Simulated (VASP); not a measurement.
# Fe (P1) in VASP: notebook

Fe is run at these levels: PBE; tasks: single point.

Program: VASP 6.6.1. These are calculated values, not measurements. Logs are shortened: lines on timing, memory, paths and dates and some standing lists are left out, and cuts for length are marked.

**1. The cell of the first run**

The typed cell holds 16 atoms: a = 6.014 Å, b = 6.014 Å, c = 6.014 Å, α = 90.00°, β = 90.00°, γ = 90.00°.

**2. Single point, PBE**

INCAR

```
PREC = Accurate
ENCUT = 520
EDIFF = 1E-6
ISMEAR = -1
SIGMA = 0.17
LREAL = Auto
LASPH = T
NELM = 80
ALGO = Normal
ISIF = 2
LWAVE = F
LCHARG = F
GGA = PE
NBANDS = 78
```

KPOINTS

```
regular mesh
0
Gamma
  2 2 2
```

POSCAR

```
Fe
1.0
    6.0137380000      0.0000000000      0.0000000000
    0.0000000000      6.0137380000      0.0000000000
    0.0000000000      0.0000000000      6.0137380000
Fe
16
Direct
   -0.0026273177      0.0013302874      0.0241280881
    0.4982757812      0.0023778888     -0.0293162090
   -0.0170110504      0.5028985300     -0.0080149817
    0.0360341605      0.0222656857      0.4811150735
    0.2807072739      0.2202457107      0.2966540943
    0.5126761425      0.5264113601     -0.0384120492
    0.4969953796     -0.0202369974      0.5557441977
    0.7229613262      0.2535694106      0.2936276905
    0.0262232907      0.4731167204      0.4405579358
    0.2483314039      0.7933834164      0.2716779481
    0.2144755891      0.2409150515      0.7195025789
    0.5304853653      0.5029816730      0.5267771892
    0.7433313523      0.7547053097      0.2599215330
    0.7661457815      0.2148247895      0.7569667984
    0.2974855240      0.8225832253      0.7815937442
    0.7528429074      0.7659628670      0.7655305236
```

Potentials or basis: VASP PAW PBE potentials, release 64 (Fe).

On the command line:

```
$ cat potpaw_PBE.64/Fe/POTCAR > POTCAR
$ mpirun -np 1 vasp_std > vasp.out
```

OUTCAR:

```text
PREC = Accurate
   ENCUT = 520
   EDIFF = 1E-6
   ISMEAR = -1
   LREAL = Auto
   LASPH = T
   NELM = 80
   ISIF = 2
   GGA = PE

 ion  position               nearest neighbor table
   1  0.997  0.001  0.024-  10 2.46  14 2.48  15 2.56  13 2.56  16 2.57  11 2.67   5 2.71   4 2.76
                             8 2.77   3 3.00   2 3.02   3 3.02   2 3.03
   2  0.498  0.002  0.971-  15 1.98  14 2.42  16 2.43   7 2.50  10 2.67  11 2.69   5 2.70  13 2.72
                             8 2.81   6 2.86   1 3.02   1 3.03
   3  0.983  0.503  0.992-  16 2.50  14 2.59  13 2.64  11 2.67   9 2.72   8 2.83   6 2.84  10 2.90
                            15 2.98   1 3.00   1 3.02   5 3.07
   4  0.036  0.022  0.481-   5 2.19  11 2.22  10 2.26  14 2.59   8 2.60  15 2.68   9 2.72  13 2.73
                             1 2.76   7 2.82  16 2.86
   5  0.281  0.220  0.297-   4 2.19   9 2.32   7 2.49  11 2.58  10 2.58  12 2.66   8 2.67   2 2.70
                             1 2.71   6 3.07   3 3.07
   6  0.513  0.526  0.962-  16 2.36  15 2.45  12 2.62  13 2.65  14 2.71   3 2.84   2 2.86   8 2.88
                            11 2.88  10 2.93   5 3.07
   7  0.497  0.980  0.556-  15 2.04  16 2.37  14 2.47   5 2.49   2 2.50  11 2.51  10 2.53   8 2.65
                            13 2.68   4 2.82  12 2.88
   8  0.723  0.254  0.294-  12 2.36   9 2.42   4 2.60   7 2.65   5 2.67   1 2.77   2 2.81  14 2.81
                             3 2.83   6 2.88  13 3.01  13 3.02
   9  0.026  0.473  0.441-   5 2.32   8 2.42  11 2.46  10 2.55  13 2.63   3 2.72   4 2.72  14 2.91
                            12 3.03  12 3.08  16 3.10
  10  0.248  0.793  0.272-   4 2.26   1 2.46   7 2.53   9 2.55   5 2.58   2 2.67  12 2.88   3 2.90
                             6 2.93  15 2.97  13 2.99  13 3.05  15 3.09
  11  0.214  0.241  0.720-   4 2.22   9 2.46   7 2.51   5 2.58  15 2.59   3 2.67   1 2.67   2 2.69
                            14 2.71  12 2.73   6 2.88
  12  0.530  0.503  0.527-   8 2.36  16 2.52  13 2.55   6 2.62  14 2.63   5 2.66  11 2.73  15 2.83
                            10 2.88   7 2.88   9 3.03   9 3.08
  13  0.743  0.755  0.260-  12 2.55   1 2.56   9 2.63   3 2.64   6 2.65   7 2.68   2 2.72   4 2.73
                            16 2.97  10 2.99   8 3.01   8 3.02  16 3.04  10 3.05
  14  0.766  0.215  0.757-   2 2.42   7 2.47   1 2.48   3 2.59   4 2.59  12 2.63  16 2.70  11 2.71
                             6 2.71   8 2.81   9 2.91
  15  0.297  0.823  0.782-   2 1.98   7 2.04   6 2.45   1 2.56  11 2.59   4 2.68  16 2.76  12 2.83
                            10 2.97   3 2.98  10 3.09
  16  0.753  0.766  0.766-   6 2.36   7 2.37   2 2.43   3 2.50  12 2.52   1 2.57  14 2.70  15 2.76
                             4 2.86  13 2.97  13 3.04   9 3.10

  LATTYP: Found a simple cubic cell.
 ALAT       =     6.0137380000

  Lattice vectors:

 A1 = (   6.0137380000,   0.0000000000,   0.0000000000)
 A2 = (   0.0000000000,   6.0137380000,   0.0000000000)
 A3 = (   0.0000000000,   0.0000000000,   6.0137380000)

Analysis of symmetry for initial positions (statically):
=====================================================================
 Subroutine PRICEL returns:
 Original cell was already a primitive cell.

 Routine SETGRP: Setting up the symmetry group for a
 simple cubic supercell.

 Subroutine GETGRP returns: Found  1 space group operations
 (whereof  1 operations were pure point group operations)
 out of a pool of 48 trial point group operations.

The static configuration has the point symmetry C_1 .

Analysis of symmetry for dynamics (positions and initial velocities):
=====================================================================
 Subroutine PRICEL returns:
 Original cell was already a primitive cell.

 Routine SETGRP: Setting up the symmetry group for a
 simple cubic supercell.

 Subroutine GETGRP returns: Found  1 space group operations
 (whereof  1 operations were pure point group operations)
 out of a pool of 48 trial point group operations.

The dynamic configuration has the point symmetry C_1 .

 Subroutine INISYM returns: Found  1 space group operations
 (whereof  1 operations are pure point group operations),
 and found     1 'primitive' translations

----------------------------------------------------------------------------------------

                                     Primitive cell

  volume of cell :     217.4871

  direct lattice vectors                    reciprocal lattice vectors
     6.013738000  0.000000000  0.000000000     0.166285927  0.000000000  0.000000000
     0.000000000  6.013738000  0.000000000     0.000000000  0.166285927  0.000000000
     0.000000000  0.000000000  6.013738000     0.000000000  0.000000000  0.166285927

  length of vectors
     6.013738000  6.013738000  6.013738000     0.166285927  0.166285927  0.166285927

  position of ions in fractional coordinates (direct lattice)
     0.997372682  0.001330287  0.024128088
     0.498275781  0.002377889  0.970683791
     0.982988950  0.502898530  0.991985018
     0.036034161  0.022265686  0.481115073
     0.280707274  0.220245711  0.296654094
     0.512676142  0.526411360  0.961587951
[... 8 lines left out ...]
     0.297485524  0.822583225  0.781593744
     0.752842907  0.765962867  0.765530524

  ion indices of the primitive-cell ions
   primitive index   ion index
                 1           1
                 2           2
                 3           3
                 4           4
                 5           5
                 6           6
[... 8 lines left out ...]
                15          15
                16          16

----------------------------------------------------------------------------------------

 KPOINTS: regular mesh

Automatic generation of k-mesh.
 Grid dimensions read from file:
 generate k-points for:    2    2    2

 Generating k-lattice:

  Cartesian coordinates                     Fractional coordinates (reciprocal lattice)
     0.083142964  0.000000000  0.000000000     0.500000000  0.000000000  0.000000000
     0.000000000  0.083142964  0.000000000     0.000000000  0.500000000  0.000000000
     0.000000000  0.000000000  0.083142964     0.000000000  0.000000000  0.500000000

  Length of vectors
     0.083142964  0.083142964  0.083142964

  Shift w.r.t. Gamma in fractional coordinates (k-lattice)
     0.000000000  0.000000000  0.000000000

 Subroutine IBZKPT returns following result:
 ===========================================

 Found      8 irreducible k-points:

 Following reciprocal coordinates:
            Coordinates               Weight
  0.000000  0.000000  0.000000      1.000000
  0.500000  0.000000  0.000000      1.000000
  0.000000  0.500000  0.000000      1.000000
  0.000000  0.000000  0.500000      1.000000
  0.500000  0.500000  0.000000      1.000000
  0.000000  0.500000  0.500000      1.000000
  0.500000  0.000000  0.500000      1.000000
  0.500000  0.500000  0.500000      1.000000
   k-points           NKPTS =      8   k-points in BZ     NKDIM =      8   number of bands    NBANDS=     78
   number of dos      NEDOS =    301   number of ions     NIONS =     16
   total plane-waves  NPLWV = 110592
   dimension x,y,z NGX =    48 NGY =   48 NGZ =   48
   dimension x,y,z NGXF=    96 NGYF=   96 NGZF=   96
   ions per type =              16
   NGX,Y,Z   is equivalent  to a cutoff of  13.27, 13.27, 13.27 a.u.
   NGXF,Y,Z  is equivalent  to a cutoff of  26.54, 26.54, 26.54 a.u.
 SYSTEM =  unknown system
   PREC   = accura    normal or accurate (medium, high low for compatibility)
   ISTART =      0    job   : 0-new  1-cont  2-samecut
   ICHARG =      2    charge: 1-file 2-atom 10-const
   ISPIN  =      1    spin polarized calculation?
   LNONCOLLINEAR =      F non collinear calculations
   LSORBIT =      F    spin-orbit coupling
   LASPH  =      T    aspherical Exc in radial PAW
   ENCUT  =  520.0 eV  38.22 Ry    6.18 a.u.  11.18 11.18 11.18*2*pi/ulx,y,z
   NELM   =     80;   NELMIN=  2; NELMDL= -5     # of ELM steps
   EDIFF  = 0.1E-05   stopping-criterion for ELM
   LREAL  =      T    real-space projection
   EDIFFG = 0.1E-04   stopping-criterion for IOM
   NSW    =      0    number of steps for IOM
   IBRION =     -1    ionic relax: 0-MD 1-quasi-New 2-CG
   NFREE  =      0    steps in history (QN), initial steepest desc. (CG)
   ISIF   =      2    stress and relaxation
   ISYM   =      2    0-nonsym 1-usesym 2-fastsym
   POTIM  = 0.5000    time-step for ionic-motion
   TEBEG  =    0.0;   TEEND  =   0.0 temperature during run
   PSTRESS=    0.0 pullay stress
   NELECT =     128.0000    total number of electrons
   NUPDOWN=      -1.0000    fix difference up-down
   EMIN   =  10.00;   EMAX   =-10.00  energy-range for DOS
   EFERMI =   0.00;   METHOD = LEGACY
   ISMEAR =    -1;   SIGMA  =   0.17  broadening in eV -4-tet -1-fermi 0-gaus
   EFERMI_NEDOS =   21; number of points for ismear=-14 and -15
   IALGO  =     38    algorithm
   IMIX   =      4    mixing-type and parameters
     AMIX     =   0.40;   BMIX     =  1.00
     AMIX_MAG =   1.60;   BMIX_MAG =  1.00
  volume/ion in A,a.u.               =      13.59        91.73
  Fermi-wavevector in a.u.,A,eV,Ry     =   1.371935  2.592582 25.608976  1.882207
  Thomas-Fermi vector in A             =   2.497588
   LORBIT       =      0    0 simple, 1 ext, 2 COOP (PROOUT), +10 PAW based schemes
   GGA     = PE    functional components
   LHFCALC =     F    Hartree Fock is set to
   AEXX    =    0.0000 exact exchange contribution
   IVDW    =     0    specifies the selected vdW correction
   LEPSILON=     F    determine dielectric tensor
   LRPA    =     F    only Hartree local field effects (RPA)
 non-spin polarized calculation
  energy-cutoff  :      520.00
  volume of cell :      217.49
 maximum number of plane-waves:      5904
 NGX is ok and might be reduce to    48
   NGX = 23   NGY = 23   NGZ = 23

 number of electron     127.9999996 magnetization

 Free energy of the ion-electron system (eV)
  ---------------------------------------------------
  ext. energy  EPLUGINS =         0.00000000
  ---------------------------------------------------
  free energy    TOTEN  =      -118.82174175 eV

  energy without entropy =     -114.47983330  energy(sigma->0) =     -116.65078753

 E-fermi :   4.2665     XC(G=0): -12.0966

 val. band max:        4.2639145512   @ k =   0.5000   0.0000   0.0000
 cond. band min:       4.2695872520   @ k =   0.0000   0.0000   0.0000
 fundamental gap:      0.0056727008
 Fermi energy:         4.2664723385

 k-point     1 :       0.0000    0.0000    0.0000
  band No.  band energies     occupation
      1      -3.2385      2.00000
      2      -0.2217      2.00000
      3      -0.0108      2.00000
      4       0.1826      2.00000
      5       0.2456      2.00000
      6       0.3760      2.00000
[... 68 lines left out ...]
     75       4.7259      0.12562
     76       4.7791      0.09346

 k-point     2 :       0.5000    0.0000    0.0000
  band No.  band energies     occupation
      1      -2.2500      2.00000
      2      -2.0659      2.00000
      3       0.0964      2.00000
      4       0.2633      2.00000
      5       0.3908      2.00000
      6       0.4723      2.00000
[... 68 lines left out ...]
     75       4.6977      0.14666
     76       4.7023      0.14303

 k-point     3 :       0.0000    0.5000    0.0000
  band No.  band energies     occupation
      1      -2.4137      2.00000
      2      -1.8520      2.00000
      3      -0.0836      2.00000
      4       0.1791      2.00000
      5       0.3592      2.00000
      6       0.4906      2.00000
[... 384 lines left out ...]
     75       4.6018      0.24427
     76       4.6398      0.20022

 k-point     8 :       0.5000    0.5000    0.5000
  band No.  band energies     occupation
      1      -0.9508      2.00000
      2      -0.6736      2.00000
      3      -0.3854      2.00000
      4      -0.3323      2.00000
      5      -0.1827      2.00000
      6      -0.0874      2.00000
[... 68 lines left out ...]
     75       4.6345      0.20590
     76       4.6940      0.14967
 [bands above 76 left out]

------------------------ aborting loop because EDIFF is reached ----------------------------------------

  FORCE on cell =-STRESS in cart. coord.  units (eV):
  Direction    XX          YY          ZZ          XY          YZ          ZX
  --------------------------------------------------------------------------------------
  -------------------------------------------------------------------------------------
  Total      -33.5870951    -38.3608908    -35.5305121      3.1225062      0.5946680     -0.2850519
  in kB     -247.4283830   -282.5958347   -261.7450878     23.0027827      4.3807821     -2.0999113
  external PRESSURE =    -263.9231018 kB  Pullay stress =       0.0000000 kB

 VOLUME and BASIS-vectors are now :
 -----------------------------------------------------------------------------
  energy-cutoff  :      520.00
  volume of cell :      217.49
      direct lattice vectors                 reciprocal lattice vectors
     6.013738000  0.000000000  0.000000000     0.166285927  0.000000000  0.000000000
     0.000000000  6.013738000  0.000000000     0.000000000  0.166285927  0.000000000
     0.000000000  0.000000000  6.013738000     0.000000000  0.000000000  0.166285927

 POSITION                                       TOTAL-FORCE (eV/Angst)
 -----------------------------------------------------------------------------------
      5.99794      0.00800      0.14510         0.041936      0.186180      0.261989
      2.99650      0.01430      5.83744         1.514055      1.471183      1.839869
      5.91144      3.02430      5.96554        -0.020847     -0.174043      0.410370
      0.21670      0.13390      2.89330        -1.693149     -0.500687     -0.440838
      1.68810      1.32450      1.78400         1.113851      0.462740     -0.734201
      3.08310      3.16570      5.78274         0.319854     -0.578966     -0.017090
[... 8 lines left out ...]
      1.78900      4.94680      4.70030        -3.466899     -2.490250      0.229149
      4.52740      4.60630      4.60370         0.961353      0.163453      0.198985
 -----------------------------------------------------------------------------------
    total drift:                               -0.002770      0.000831     -0.001972

  FREE ENERGIE OF THE ION-ELECTRON SYSTEM (eV)
  ---------------------------------------------------
  free  energy   TOTEN  =      -118.8217417532 eV

  energy  without entropy=     -114.4798333023  energy(sigma->0) =     -116.65078753
```

Wall time 15 min (1 thread of AMD EPYC 7R43 (Zen 3), shared host); peak memory 0.32 GiB.

What came out:

```yaml
Free_energy: -118.8217 eV
Pressure: -26.4 GPa
Largest_force: 4.275 eV/Å
Band_gap_on_the_k_mesh: zero (bands 64 and 65 overlap by 0.09 eV)
```

Forces on the atoms (eV/Å):
```
Fe   0.042  0.186  0.262
Fe   1.514  1.471  1.840
Fe  -0.021 -0.174  0.410
Fe  -1.693 -0.501 -0.441
Fe   1.114  0.463 -0.734
Fe   0.320 -0.579 -0.017
Fe   1.171  0.583 -2.060
Fe   0.032 -0.045 -0.077
Fe  -0.444  0.231 -0.057
Fe   0.483 -0.614 -0.346
Fe   0.109  0.684  0.712
Fe  -0.325  0.059  0.280
Fe  -0.270  0.102  0.048
Fe   0.473  0.461 -0.249
Fe  -3.467 -2.490  0.229
Fe   0.961  0.163  0.199
```

Stress tensor (GPa, compression positive):
```
-24.74   2.30  -0.21
  2.30 -28.26   0.44
 -0.21   0.44 -26.17
```

Caveat: the k points lie up to 0.52 Å⁻¹ apart; atoms lie so close that the PAW spheres overlap strongly, which falsifies energies and pressures; the run has no spin polarisation; forces of over 1 eV/Å act on the atoms, so gaps and moduli don't describe the material at rest. Spin polarisation is off, so any magnetic state and its effect on volume and gap are missing.

(Part 1 of 2 ends here.)

The «fundamental gap» in VASP's log is the distance between the sampled levels on either side of the Fermi energy, which even a metal has on a finite mesh.

Follow-up:

The output of one of the VASP runs behind these results (Fe, PBE, 2×2×2 mesh) holds a warning:

```
Your highest band is occupied at some k-points! Unless you are
performing a calculation for an insulator or semiconductor, without
unoccupied bands, you have included TOO FEW BANDS!! Please increase
the parameter NBANDS in file INCAR to ensure that the highest band
is unoccupied at all k-points. It is always recommended to include
a few unoccupied bands to accelerate the convergence of
molecular-dynamics runs (even for insulators or semiconductors),
since the presence of unoccupied bands improves wavefunction
prediction and helps to suppress 'band-crossings'.
```

With 78 bands the highest one wasn't always empty. A run without an empty band can't tell whether further states should be occupied, and if they should, its results are off.

The run was repeated with this line in the INCAR, and nothing else changed:

```
NBANDS = 110
```

The warning no longer appears.

|  | first run | second run |
| --- | --- | --- |
| energy per atom, σ → 0 (eV) | -7.2907 | -7.2872 |
| pressure (GPa) | -26.39 | -26.23 |
| largest force on an atom (eV/Å) | 4.275 | 4.286 |

With the change the energy per atom rises by 0.0035 eV. As far as this setting goes, the second run's values are the better ones. The other settings and the input cell are as before, and weren't tested.

Both runs used VASP 6.6.1, the later one in a build with local bug fixes that don't change this comparison. The second took 14 min on one core of an Intel Xeon Platinum 8375C, on a shared host.
